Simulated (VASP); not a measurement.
Set up this calculation in VASP 6.6.1, as the native input.

| Item | Value |
| --- | --- |
| Task | relaxation of cell and atoms |
| Functional | PBE |
| Potentials or basis | VASP PAW PBE potentials, release 64 (Ti_sv, Si, Mo_sv) |
| Cutoff | 500 eV |
| k mesh | 3 × 3 × 3 |
| Occupations | gaussian, width 0.2 eV |
| Spin | no spin polarisation |
| Dipole correction | no |
| Further INCAR settings | ALGO = Normal; EDIFF = 1e-07; IBRION = 2; EDIFFG = -0.08; NSW = 36; ISIF = 3 |

The structure of TiSi6Mo lies in POSCAR:

```
TiSi6Mo
1.0
    5.0984474900      0.0000000000      0.0000000000
    0.0000000000      5.0984474900      0.0000000000
    0.0000000000      0.0000000000      5.0984474900
Ti Si Mo
1 6 1
Direct
    0.0000000000      0.0000000000      0.0000000000
    0.6699790900      0.0000000000      0.0000000000
    0.3300209100      0.0000000000      0.0000000000
    0.0000000000      0.6699790900      0.0000000000
    0.0000000000      0.3300209100      0.0000000000
    0.0000000000      0.0000000000      0.6699790900
    0.0000000000      0.0000000000      0.3300209100
    0.5000000000      0.5000000000      0.5000000000
```

The cell was generated, and may not be a known phase.

One way to write it, as run:

INCAR

```
PREC = Accurate
ENCUT = 500
EDIFF = 1E-7
ISMEAR = 0
SIGMA = 0.2
LREAL = F
LASPH = T
NELM = 120
ALGO = Normal
ISIF = 3
LWAVE = F
LCHARG = F
GGA = PE
IBRION = 2
NSW = 36
EDIFFG = -0.08
GGA_COMPAT = F
NELMIN = 4
```

KPOINTS

```
Automatic mesh
0
Gamma
  3 3 3
```

Potentials or basis: VASP PAW PBE potentials, release 64 (Ti_sv, Si, Mo_sv).

Launch:

```sh
$ cat potpaw_PBE.64/Ti_sv/POTCAR potpaw_PBE.64/Si/POTCAR potpaw_PBE.64/Mo_sv/POTCAR > POTCAR
$ mpirun -np 1 vasp_std > vasp.out
```

Results of the run:

```
Relaxed volume                        : 40.94 Å³/atom
Relaxed cell                          : a = 6.893 Å, b = 6.893 Å, c = 6.893 Å, α = 90.00°, β = 90.00°, γ = 90.00°
Space group after relaxing (to 0.1 Å) : Pm-3m (No. 221)
Energy gained by relaxing             : 4198.3 meV/atom
Ionic steps                           : 7
Pressure after relaxing               : 0.0 GPa
Largest force after relaxing          : 0.006 eV/Å
Band gap on the k mesh                : zero (bands 25 and 26 overlap by 0.21 eV)
```

Caveat: the k points lie up to 0.30 Å⁻¹ apart in the final cell; the volume moved by over 15 % at a fixed basis, so the end points are rough; the highest band isn't always empty, so the run may have too few bands.

It took 8.9 min on 1 thread of Intel Xeon 8481C, with other jobs on the host, peak memory 0.25 GiB.

A closer look at the VASP input:

There is a warning in the output of the VASP run above:

```
Your highest band is occupied at some k-points! Unless you are
performing a calculation for an insulator or semiconductor, without
unoccupied bands, you have included TOO FEW BANDS!! Please increase
the parameter NBANDS in file INCAR to ensure that the highest band
is unoccupied at all k-points. It is always recommended to include
a few unoccupied bands to accelerate the convergence of
molecular-dynamics runs (even for insulators or semiconductors),
since the presence of unoccupied bands improves wavefunction
prediction and helps to suppress 'band-crossings'.
```

With 30 bands the highest one wasn't always empty. A run without an empty band can't tell whether further states should be occupied, and if they should, its results are off.

So the calculation was run again with this line in the INCAR, all else as before:

```
NBANDS = 42
```

The warning no longer appears.

|  | first run | second run |
| --- | --- | --- |
| energy per atom, σ → 0 (eV) | -4.1645 | -4.1704 |
| relaxed length of the first cell vector (Å) | 6.893 | 6.893 |

With the change the energy per atom falls by 0.0059 eV. As far as this setting goes, the second run's values are the better ones. But the second run ends far from its input cell, whose plane waves it kept, so it should be relaxed again from there. The other settings and the input cell are as before, and weren't tested.

Both runs used VASP 6.6.1, the later one in a build with local bug fixes that don't change this comparison. The second took 249 s on one core of an Intel Xeon 6975P-C, on a shared host.
